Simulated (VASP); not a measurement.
## GW on CdSe (Cadmoselite): a test of the settings

How far does the GW correction to the gap of CdSe (Cadmoselite) depend on the settings? The starting structure is a measured crystal structure from the Crystallography Open Database. The atoms were first relaxed with LDA in that cell, in a run that isn't shown, and the relaxed structure is the one below.

Calculated with VASP 6.6.1; GW on LDA orbitals, with plane waves and PAW data sets made for GW.

The database entry behind the starting cell has ideal inner coordinates that were not refined, so it need not match the best structure at ambient conditions.

## 1. The structure

The structure is hexagonal, space group P6_3mc (No. 186). Conventional cell: a = 4.299 Å, b = 4.299 Å, c = 7.015 Å, α = 90.00°, β = 90.00°, γ = 120.00°. Cd has 4 Se at 2.63 Å nearest. Se has 4 Cd at 2.63 Å nearest. Farther neighbours and most contacts between anions are not listed.

Structure file:

```cif
data_structure
_symmetry_space_group_name_H-M 'P 1'
_symmetry_Int_Tables_number 1
_cell_length_a 4.2985
_cell_length_b 4.2985
_cell_length_c 7.0152
_cell_angle_alpha 90.000
_cell_angle_beta 90.000
_cell_angle_gamma 120.000
_cell_volume 112.25
loop_
_atom_site_label
_atom_site_type_symbol
_atom_site_fract_x
_atom_site_fract_y
_atom_site_fract_z
_atom_site_occupancy
Cd1 Cd 0.33333 0.66667 0.49985 1
Cd2 Cd 0.66667 0.33333 0.99985 1
Se3 Se 0.33333 0.66667 0.87515 1
Se4 Se 0.66667 0.33333 0.37515 1
```

## 2. G0W0 (response cutoff 100 eV, 3×3×2 mesh)

It reads the orbitals and their derivatives (WAVECAR and WAVEDER) of a run with the empty bands, which follows a ground-state run; neither is shown.

File INCAR:

```
SYSTEM = CdSe
PREC = Accurate
ENCUT = 300
ISMEAR = 0
SIGMA = 0.01
LREAL = .FALSE.
GGA = CA
NBANDS = 256
ALGO = EVGW0
NELMGW = 1
ENCUTGW = 100
NOMEGA = 40
PRECFOCK = Fast
NBANDSGW = 32
LWAVE = .FALSE.
LCHARG = .FALSE.
```

File POSCAR:

```
CdSe
1.0
    4.2985000000      0.0000000000      0.0000000000
   -2.1492500000      3.7226101982      0.0000000000
    0.0000000000      0.0000000000      7.0152000000
Cd Se
2 2
Direct
    0.3333333333      0.6666666667      0.4998477097
    0.6666666667      0.3333333333      0.9998477097
    0.3333333333      0.6666666667      0.8751522903
    0.6666666667      0.3333333333      0.3751522903
```

File KPOINTS:

```
Automatic mesh
0
Gamma
3 3 2
0 0 0
```

The projector-augmented-wave data sets are Cd_GW and Se_GW (LDA family, release 64).

The run is started by

```sh
$ mpirun -np 8 vasp_std
```

The program printed:

```text
[banner, memory and clock lines left out]
running    8 mpi-ranks, on    1 nodes
 distrk:  each k-point on    8 cores,    1 groups
 distr:  one band on    1 cores,    8 groups

 POSCAR found type information on POSCAR CdSe
 POSCAR found :  2 types and       4 ions
|                                                                             |
|           W    W    AA    RRRRR   N    N  II  N    N   GGGG   !!!           |
|           W    W   A  A   R    R  NN   N  II  NN   N  G    G  !!!           |
|           W    W  A    A  R    R  N N  N  II  N N  N  G       !!!           |
|           W WW W  AAAAAA  RRRRR   N  N N  II  N  N N  G  GGG   !            |
|           WW  WW  A    A  R   R   N   NN  II  N   NN  G    G                |
|           W    W  A    A  R    R  N    N  II  N    N   GGGG   !!!           |
|                                                                             |
|     For optimal performance we recommend to set                             |
|       NCORE = 2 up to number-of-cores-per-socket                            |
|     NCORE specifies how many cores store one orbital (NPAR=cpu/NCORE).      |
|     This setting can greatly improve the performance of VASP for DFT.       |
|     The default, NCORE=1 might be grossly inefficient on modern             |
|     multi-core architectures or massively parallel machines. Do your [...]  |
|     Unfortunately you need to use the default for GW and RPA                |
|     calculations (for HF NCORE is supported but not extensively tested      |
|     yet).                                                                   |
|                                                                             |

|                                                                             |
|           W    W    AA    RRRRR   N    N  II  N    N   GGGG   !!!           |
|           W    W   A  A   R    R  NN   N  II  NN   N  G    G  !!!           |
|           W    W  A    A  R    R  N N  N  II  N N  N  G       !!!           |
|           W WW W  AAAAAA  RRRRR   N  N N  II  N  N N  G  GGG   !            |
|           WW  WW  A    A  R   R   N   NN  II  N   NN  G    G                |
|           W    W  A    A  R    R  N    N  II  N    N   GGGG   !!!           |
|                                                                             |
|     The default for ENCUTGWSOFT is different in this version of VASP.       |
|     please manually set ENCUTGWSOFT =100 in the INCAR file.                 |
|                                                                             |

 LDA part: xc-table for (Slater(with rela. corr.)+CA(PZ))
 , standard interpolation
 found WAVECAR, reading the header
 POSCAR, INCAR and KPOINTS ok, starting setup
 FFT: planning ... GRIDC
 FFT: planning ... GRID_SOFT
 FFT: planning ... GRID
 reading WAVECAR
 the WAVECAR file was read successfully
 initial charge from wavefunction
 available memory per node:     62.92 GB, setting MAXMEM to     64426

 The Fermi energy was updated, please check that it is located mid-gap
 values below the HOMO (VB) or above the LUMO (CB) will cause erroneous energies
 E-fermi :   2.2277

 calculate exact exchange contribution
 the WAVEDER file was read successfully
|                                                                             |
|           W    W    AA    RRRRR   N    N  II  N    N   GGGG   !!!           |
|           W    W   A  A   R    R  NN   N  II  NN   N  G    G  !!!           |
|           W    W  A    A  R    R  N N  N  II  N N  N  G       !!!           |
|           W WW W  AAAAAA  RRRRR   N  N N  II  N  N N  G  GGG   !            |
|           WW  WW  A    A  R   R   N   NN  II  N   NN  G    G                |
|           W    W  A    A  R    R  N    N  II  N    N   GGGG   !!!           |
|                                                                             |
|     Automatic setting of frequency mesh for GW failed. Frequency mesh       |
|     properly not suitable for determining QP energies. Consider             |
|     increasing number of kpoints.                                           |
|                                                                             |

energies w=
    0.000    0.000    0.296    0.000    0.590    0.000    0.880    0.000
    1.166    0.000    1.446    0.000    1.719    0.000    1.987    0.000
    2.249    0.000    2.505    0.000    2.757    0.000    3.005    0.000
    3.252    0.000    3.497    0.000    3.743    0.000    3.992    0.000
    4.244    0.000    4.503    0.000    4.770    0.000    5.048    0.000
    5.339    0.000    5.648    0.000    5.979    0.000    6.337    0.000
    6.729    0.000    7.162    0.000    7.648    0.000    8.202    0.000
    8.841    0.000    9.593    0.000   10.496    0.000   11.606    0.000
   13.007    0.000   14.837    0.000   17.333    0.000   20.937    0.000
   26.585    0.000   36.665    0.000   59.598    0.000  161.729    0.000
 responsefunction array rank=     264
 LDA part: xc-table for (Slater(with rela. corr.)+CA(PZ))
 , standard interpolation

 min. memory requirement per mpi rank    127.0 MB, per node   1016.2 MB

 allocating   5 responsefunctions rank=   264
 shmem allocating  40 responsefunctions rank=   264
 response function shared by NCSHMEM nodes    1
 Doing            5  frequencies on each core in blocks of           40
NQ=   1    0.0000    0.0000    0.0000,
|.........|.........|.........|.........|.........|.........|.........|.........
 performed        252000 updates of chi_q(r,r)
[... 13 lines left out ...]
NQ=   5    0.3333   -0.0000    0.5000,
|.........|.........|.........|.........|.........|.........|.........|.........
 performed       1720000 updates of chi_q(r,r)
 total number of BLAS operations        900.52 Gflops
NQ=   6    0.3333    0.3333    0.5000,
|.........|.........|.........|.........|.........|.........|.........|.........
 performed       2038000 updates of chi_q(r,r)
 total number of BLAS operations       1054.50 Gflops
 resolving degeneracies of screened two electron integrals

 calculate QP shifts <psi_nk| G(iteration)W_0 |psi_nk>: iteration 1
 entering main loop
```

Elapsed: 41 s, on 8 MPI ranks of Intel Xeon Platinum 8259CL at 2.50GHz (Skylake/Cascade Lake), shared host; peak memory 1.5 GiB; 4.3 min of CPU time.

The logs omit lines about the potential files and the build; timing stands in the text.

From OUTCAR (step 2):

```text
ion  position               nearest neighbor table
   1  0.333  0.667  0.500-   4 2.63   4 2.63   4 2.63   3 2.63
   2  0.667  0.333  1.000-   3 2.63   3 2.63   3 2.63   4 2.63
   3  0.333  0.667  0.875-   2 2.63   2 2.63   2 2.63   1 2.63
   4  0.667  0.333  0.375-   1 2.63   1 2.63   1 2.63   2 2.63

  LATTYP: Found a hexagonal cell.
 ALAT       =     4.2985000000
 C/A-ratio  =     1.6320111667

 Subroutine GETGRP returns: Found 12 space group operations
 (whereof  6 operations were pure point group operations)

The static configuration has the point symmetry C_3v.
 The point group associated with its full space group is C_6v.

 Found      6 irreducible k-points:

   k-points           NKPTS =      6   k-points in BZ     NKDIM =     18   number of bands    NBANDS=    256

   dimension x,y,z NGX =    24 NGY =   24 NGZ =   40
   dimension x,y,z NGXF=    48 NGYF=   48 NGZF=   80

   ENCUT  =  300.0 eV  22.05 Ry    4.70 a.u.   6.07  6.07  9.91*2*pi/ulx,y,z

   NELECT =      36.0000    total number of electrons

  energy-cutoff  :      300.00
  volume of cell :      112.25
      direct lattice vectors                 reciprocal lattice vectors
     4.298500000  0.000000000  0.000000000     0.232639293  0.134314358  0.000000000
    -2.149250000  3.722610198  0.000000000     0.000000000  0.268628717  0.000000000
     0.000000000  0.000000000  7.015200000     0.000000000  0.000000000  0.142547611

 k-points in reciprocal lattice and weights: Automatic mesh
   0.00000000  0.00000000  0.00000000       0.056
   0.33333333 -0.00000000  0.00000000       0.333
   0.33333333  0.33333333  0.00000000       0.111
   0.00000000  0.00000000  0.50000000       0.056
   0.33333333 -0.00000000  0.50000000       0.333
   0.33333333  0.33333333  0.50000000       0.111

 E-fermi :   2.2277

 QP shifts <psi_nk| G(iteration)W_0 |psi_nk>: iteration 1
 for sc-GW calculations column KS-energies equals QP-energies in previous step
 and V_xc(KS)=  KS-energies - (<T + V_ion + V_H > + <T+V_H+V_ion>^1  + <V_x>^1)
 k-point   1 :       0.0000    0.0000    0.0000
  band No.  KS-energies  QP-energies   sigma(KS)   V_xc(KS)     V^pw_x(r,r')   Z            occupation Imag(sigma)
    ...
     15       1.2528       0.8526     -12.8918     -12.3404     -15.0798       0.7259       2.0000       0.1705
     16       1.9745       1.6731     -13.1933     -12.7812     -15.0429       0.7313       2.0000       0.1559
     17       2.0416       1.6871     -13.3647     -12.8808     -15.3951       0.7325       2.0000       0.1638
     18       2.0416       1.6871     -13.3647     -12.8808     -15.3951       0.7325       2.0000       0.1638
     19       2.4138       2.8297      -9.6537     -10.2048      -5.8381       0.7547       0.0000      -0.0434
     20       3.9985       4.4158      -9.5120     -10.0632      -5.3684       0.7569       0.0000      -0.0527
     21       7.7141       8.0916      -9.0727      -9.5791      -4.6112       0.7456       0.0000      -0.0909
     22       7.7141       8.0916      -9.0727      -9.5791      -4.6112       0.7456       0.0000      -0.0909
    ...

 k-point   2 :       0.3333   -0.0000    0.0000
  band No.  KS-energies  QP-energies   sigma(KS)   V_xc(KS)     V^pw_x(r,r')   Z            occupation Imag(sigma)
    ...
     15      -0.6958      -1.1415     -11.8546     -11.2272     -14.2480       0.7104       2.0000       0.1986
     16       0.3731      -0.0536     -12.2874     -11.6930     -14.6168       0.7177       2.0000       0.1778
     17       1.1396       0.7818     -12.5677     -12.0755     -14.5432       0.7269       2.0000       0.1594
     18       1.4505       1.0716     -12.9875     -12.4665     -15.0904       0.7272       2.0000       0.1675
     19       4.8182       5.2548     -10.0766     -10.6616      -6.0775       0.7464       0.0000      -0.0554
     20       5.2717       5.6106      -9.2352      -9.6858      -5.0588       0.7520       0.0000      -0.0648
     21       6.8877       7.1876      -8.9659      -9.3686      -4.7534       0.7447       0.0000      -0.0957
     22       7.6669       8.0741      -9.4096      -9.9634      -4.8818       0.7354       0.0000      -0.1096
    ...

 k-point   3 :       0.3333    0.3333    0.0000
  band No.  KS-energies  QP-energies   sigma(KS)   V_xc(KS)     V^pw_x(r,r')   Z            occupation Imag(sigma)
    ...
     15      -1.1120      -1.5693     -11.1484     -10.4969     -13.6991       0.7018       2.0000       0.2022
     16       0.0875      -0.3341     -12.0220     -11.4348     -14.2849       0.7180       2.0000       0.1744
     17       0.0875      -0.3341     -12.0220     -11.4348     -14.2849       0.7180       2.0000       0.1744
     18       0.3058      -0.1374     -12.1657     -11.5505     -14.3800       0.7205       2.0000       0.1716
     19       6.0213       6.1520      -7.9245      -8.0963      -3.9759       0.7608       0.0000      -0.0893
     20       6.6736       7.2382     -10.9359     -11.7098      -6.4464       0.7297       0.0000      -0.0778
     21       6.6736       7.2382     -10.9359     -11.7098      -6.4464       0.7297       0.0000      -0.0778
     22       8.8248       9.0764      -8.7396      -9.0804      -4.3914       0.7381       0.0000      -0.1296
    ...

 k-point   4 :       0.0000    0.0000    0.5000
  band No.  KS-energies  QP-energies   sigma(KS)   V_xc(KS)     V^pw_x(r,r')   Z            occupation Imag(sigma)
    ...
     15       1.6280       1.2482     -13.1040     -12.5834     -15.2116       0.7296       2.0000       0.1674
     16       1.6280       1.2482     -13.1040     -12.5834     -15.2116       0.7296       2.0000       0.1674
     17       1.6280       1.2482     -13.1040     -12.5834     -15.2116       0.7296       2.0000       0.1674
     18       1.6280       1.2482     -13.1040     -12.5834     -15.2116       0.7296       2.0000       0.1674
     19       4.1779       4.6114      -9.8597     -10.4363      -5.8308       0.7518       0.0000      -0.0552
     20       4.1779       4.6114      -9.8597     -10.4363      -5.8308       0.7518       0.0000      -0.0552
     21       7.6707       8.0474      -9.3283      -9.8397      -4.8931       0.7365       0.0000      -0.1034
     22       7.6707       8.0474      -9.3283      -9.8397      -4.8931       0.7365       0.0000      -0.1034
    ...

[... 2 further parts left out ...]
```

G0W0 (response cutoff 100 eV, 3×3×2 mesh): the quasiparticle gap on this mesh is 1.143 eV, +0.770 eV from the LDA gap on the same points, with 256 bands.

## 3. G0W0 (response cutoff 160 eV, 3×3×2 mesh)

It reads the orbitals and their derivatives (WAVECAR and WAVEDER) of a run with the empty bands, which follows a ground-state run; neither is shown.

Edit INCAR of step 2 so:

```diff
@@ -7,6 +7,6 @@
 GGA = CA
-NBANDS = 256
+NBANDS = 520
 ALGO = EVGW0
 NELMGW = 1
-ENCUTGW = 100
+ENCUTGW = 160
 NOMEGA = 40
```

POSCAR is that of step 2.

KPOINTS is that of step 2.

The run is started by

```sh
$ mpirun -np 8 vasp_std
```

The program printed:

```text
[banner, memory and clock lines left out]
running    8 mpi-ranks, on    1 nodes
[...]
[... a notice as in an earlier step ...]

|                                                                             |
|           W    W    AA    RRRRR   N    N  II  N    N   GGGG   !!!           |
|           W    W   A  A   R    R  NN   N  II  NN   N  G    G  !!!           |
|           W    W  A    A  R    R  N N  N  II  N N  N  G       !!!           |
|           W WW W  AAAAAA  RRRRR   N  N N  II  N  N N  G  GGG   !            |
|           WW  WW  A    A  R   R   N   NN  II  N   NN  G    G                |
|           W    W  A    A  R    R  N    N  II  N    N   GGGG   !!!           |
|                                                                             |
|     The default for ENCUTGWSOFT is different in this version of VASP.       |
|     please manually set ENCUTGWSOFT =160 in the INCAR file.                 |
|                                                                             |

[...]
total number of BLAS operations       1211.09 Gflops
NQ=   2    0.3333   -0.0000    0.0000,
|.........|.........|.........|.........|.........|.........|.........|.........
 performed       1448000 updates of chi_q(r,r)
 total number of BLAS operations       3164.74 Gflops
NQ=   3    0.3333    0.3333    0.0000,
|.........|.........|.........|.........|.........|.........|.........|.........
 performed       2106000 updates of chi_q(r,r)
 total number of BLAS operations       4534.11 Gflops
NQ=   4    0.0000    0.0000    0.5000,
|.........|.........|.........|.........|.........|.........|.........|.........
 performed       2630000 updates of chi_q(r,r)
 total number of BLAS operations       5609.41 Gflops
NQ=   5    0.3333   -0.0000    0.5000,
|.........|.........|.........|.........|.........|.........|.........|.........
 performed       3554000 updates of chi_q(r,r)
 total number of BLAS operations       7563.06 Gflops
NQ=   6    0.3333    0.3333    0.5000,
|.........|.........|.........|.........|.........|.........|.........|.........
 performed       4212000 updates of chi_q(r,r)
 total number of BLAS operations       8932.42 Gflops
 resolving degeneracies of screened two electron integrals

 calculate QP shifts <psi_nk| G(iteration)W_0 |psi_nk>: iteration 1
 entering main loop
[key lines of the parts left out:]
E-fermi :   2.2277
```

The job ended after 1.8 min (8 MPI ranks; peak memory 3.1 GiB; 12 min of CPU time).

From OUTCAR (step 3):

```text
 QP shifts <psi_nk| G(iteration)W_0 |psi_nk>: iteration 1
 for sc-GW calculations column KS-energies equals QP-energies in previous step
 and V_xc(KS)=  KS-energies - (<T + V_ion + V_H > + <T+V_H+V_ion>^1  + <V_x>^1)
 k-point   1 :       0.0000    0.0000    0.0000
  band No.  KS-energies  QP-energies   sigma(KS)   V_xc(KS)     V^pw_x(r,r')   Z            occupation Imag(sigma)
    ...
     15       1.2528       0.6505     -13.1715     -12.3404     -15.0798       0.7247       2.0000      -0.1974
     16       1.9745       1.4533     -13.4952     -12.7812     -15.0429       0.7301       2.0000      -0.2129
     17       2.0416       1.4647     -13.6704     -12.8808     -15.3951       0.7306       2.0000      -0.2078
     18       2.0416       1.4647     -13.6704     -12.8808     -15.3951       0.7306       2.0000      -0.2078
     19       2.4138       2.6354      -9.9105     -10.2048      -5.8381       0.7529       0.0000      -0.4657
     20       3.9985       4.2373      -9.7469     -10.0632      -5.3684       0.7550       0.0000      -0.4403
     21       7.7141       7.9645      -9.2428      -9.5791      -4.6112       0.7448       0.0000      -0.3548
     22       7.7141       7.9645      -9.2428      -9.5791      -4.6112       0.7448       0.0000      -0.3548
    ...

[... 1 part as in an earlier step ...]

[... 2 further parts left out ...]
[key lines of the parts left out:]
E-fermi :   2.2277
```

G0W0 (response cutoff 160 eV, 3×3×2 mesh): the quasiparticle gap on this mesh is 1.171 eV, +0.798 eV from the LDA gap on the same points, with 520 bands.

## Following up the warning on the frequency grid

The log of the run of step 2 holds a warning that should have been acted on:

```text
|     Automatic setting of frequency mesh for GW failed. Frequency mesh       |
|     properly not suitable for determining QP energies. Consider             |
|     increasing number of kpoints.                                           |
```

With NOMEGA = 40 and the range left to VASP, the grid reaches 162 eV, and near 10 eV its points lie 0.90 eV apart. Its first step, 0.30 eV, is too large beside a starting gap of 0.37 eV. The warning suggests more k points, but the grid itself can be refined on the same mesh. Unless CSHIFT is set, fewer frequencies also mean a wider broadening of the response, and a wide broadening shifts the quasiparticle levels.

The rerun takes more frequencies, sets the end of the grid's dense part (OMEGAMAX), and fixes CSHIFT so that grid and broadening can be tested one at a time. After a fresh ground state and empty bands, the GW step runs with these changes:

```diff
-NOMEGA = 40
+NOMEGA = 384
+MAXMEM = 1400
+OMEGAMAX = 30
+CSHIFT = 0.2
```

MAXMEM only caps each rank's memory. Started by `mpirun -np 8 vasp_std`, it gives these band edges in OUTCAR:

```text
 k-point   1 :       0.0000    0.0000    0.0000
  band No.  KS-energies  QP-energies   sigma(KS)   V_xc(KS)     V^pw_x(r,r')   Z            occupation Imag(sigma)
    ...
     18       2.0416       1.7610     -13.2673     -12.8808     -15.3951       0.7262       2.0000       0.0410
     19       2.4138       2.8826      -9.5803     -10.2048      -5.8381       0.7508       0.0000      -0.0583
```

All runs of the test:

| run | NOMEGA | OMEGAMAX (eV) | CSHIFT (eV) | spacing near 10 eV (eV) | grid warning | gap (eV) | wall time |
| --- | --- | --- | --- | --- | --- | --- | --- |
| first run | 40 | default | default | 0.90 | yes | 1.143 | 41 s |
| the same again | 40 | default | default | 0.90 | yes | 1.143 | 33 s |
| test | 192 | 30 | 0.4 | 0.13 | no | 1.164 | 43 s |
| test | 192 | 30 | 0.2 | 0.13 | no | 1.124 | 42 s |
| rerun | 384 | 30 | 0.2 | 0.14 | no | 1.122 | 67 s |
| test | 384 | 30 | 0.1 | 0.14 | no | 1.116 | 65 s |

Doubling the grid from 192 to 384 points moves the gap by 3 meV, and the warning is gone. By the logs the larger grid is no finer near 10 eV, so it doesn't test the spacing there. Halving the broadening from 0.4 to 0.2 eV moves it by 40 meV, and halving it again by 5 meV. Apart from that spacing, the frequency integration is now good to about 0.02 eV. Differences are taken before rounding. The first run was on 8 MPI ranks of Intel Xeon Platinum 8259CL at 2.50GHz (Skylake/Cascade Lake), shared host. The new runs used another build of VASP 6.6.1, on 8 MPI ranks of AMD EPYC (Zen 4) in a virtual machine, shared host.

Each of these GW runs was repeated in this way:

| run | first gap (eV) | rerun (eV) | change (eV) | NOMEGA | last doubling (eV) | wall time, on various hosts |
| --- | --- | --- | --- | --- | --- | --- |
| G0W0 on LDA, 256 bands, ENCUTGW 100 eV (step 2) | 1.143 | 1.122 | -0.021 | 40 → 384 | -0.003 | 41 s (8 ranks) → 67 s (8 ranks) |
| G0W0 on LDA, 520 bands, ENCUTGW 160 eV (step 3) | 1.171 | 1.154 | -0.017 | 40 → 384 | -0.001 | 1.8 min (8 ranks) → 7.8 min (13 ranks) |

The largest change is 0.021 eV, so the coarse grid happened to matter little for the gaps themselves, which only the reruns could show. Differences between these gaps change by up to 0.004 eV. The reruns keep the bands, response cutoff and k mesh of the first, so they say nothing about convergence in those.

(Continued in part 2 of 2.)

[Lines on the potential files, build, host, timing and source positions are cut from VASP's logs without a mark.]

[Logs are printed without paths, hosts, clocks, repeated set-up lines and the standing remarks that a program may print on its own settings, such as how far it seeks lower states.]

[Hosts, paths, dates, database ids (printed as entryN), source tags and the programs' standing remarks are cut or masked in the printed files.]
